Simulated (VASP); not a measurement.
SiB5C:

```
Si B C
1.0
     0.00000    3.32551    3.32551
     3.32551    0.00000    3.32551
     3.32551    3.32551    0.00000
Si B C
1 5 1
Direct
  0.25000 0.25000 0.25000
  0.88682 0.88682 0.88682
  0.88682 0.88682 0.33953
  0.88682 0.33953 0.88682
  0.33953 0.88682 0.88682
  0.75000 0.75000 0.75000
  0.50000 0.50000 0.50000
```

The cell was built from a structure type or drawn by symmetry, and may not be a known phase.

| Property | Result |
| --- | --- |
| Program | VASP 6.6.1 |
| Task | relaxation of cell and atoms |
| Functional | PBE |
| Potentials or basis | VASP PAW PBE potentials, release 64 (Si, B, C) |
| Cutoff | 600 eV |
| k mesh | 4 × 4 × 4 |
| Occupations | gaussian, width 0.2 eV |
| Spin | no spin polarisation |

At the start: pressure -13.4 GPa; volume 10.51 Å³/atom.

Q: How do energy, volume and symmetry change on relaxing?

A: Over 8 steps the energy falls by 353.8 meV/atom and the volume is 8.88 Å³/atom (-15.5 %); space group F-43m (No. 216, to 0.1 Å) before and after.

The path:
```tsv
step	energy change (eV)	largest force (eV/Å)	pressure (GPa)	volume (Å³)
1	0.0000	4.8432	-13.40	73.55
2	-2.0416	3.1693	0.14	64.59
3	-2.3494	0.2107	-8.15	66.69
4	-2.3521	0.3933	-7.69	66.54
5	-2.4728	0.2968	0.43	62.14
6	-2.4728	0.2966	0.43	62.13
7	-2.4700	0.3939	-0.26	62.23
8	-2.4764	0.0011	0.11	62.18
```

Final structure:
```
Si B C
1.0
     0.00000    3.14434    3.14434
     3.14434    0.00000    3.14434
     3.14434    3.14434    0.00000
Si B C
1 5 1
Direct
  0.25000 0.25000 0.25000
  0.90093 0.90093 0.90093
  0.90093 0.90093 0.29721
  0.90093 0.29721 0.90093
  0.29721 0.90093 0.90093
  0.75000 0.75000 0.75000
  0.50000 0.50000 0.50000
```

Caveat: the k points lie up to 0.43 Å⁻¹ apart in the final cell; the volume moved by over 15 % at a fixed basis, so the end points are rough; the highest band isn't always empty, so the run may have too few bands.

Cost: the PBE cell relaxation behind this (7 atoms in its input) took 2.8 min of wall time on one MPI rank of Intel Xeon 8259CL. Command: `mpirun -np 1 vasp_std > vasp.out`. The host was shared, so the time is rough.

Follow-up:

There is a warning in the output of the VASP run above:

```
Your highest band is occupied at some k-points! Unless you are
performing a calculation for an insulator or semiconductor, without
unoccupied bands, you have included TOO FEW BANDS!! Please increase
the parameter NBANDS in file INCAR to ensure that the highest band
is unoccupied at all k-points. It is always recommended to include
a few unoccupied bands to accelerate the convergence of
molecular-dynamics runs (even for insulators or semiconductors),
since the presence of unoccupied bands improves wavefunction
prediction and helps to suppress 'band-crossings'.
```

With 15 bands the highest one wasn't always empty. A run without an empty band can't tell whether further states should be occupied, and if they should, its results are off.

The run was repeated with this line in the INCAR, all else as before:

```
NBANDS = 21
```

The warning no longer appears.

|  | first run | second run |
| --- | --- | --- |
| relaxed volume per atom (Å³) | 8.88 | 8.88 |

Here the values hardly move, which could only be known by checking.

Both runs used VASP 6.6.1, the later one in a build with local bug fixes. The second took 110 s on one core of an Intel Xeon Platinum 8259CL, on a shared host.
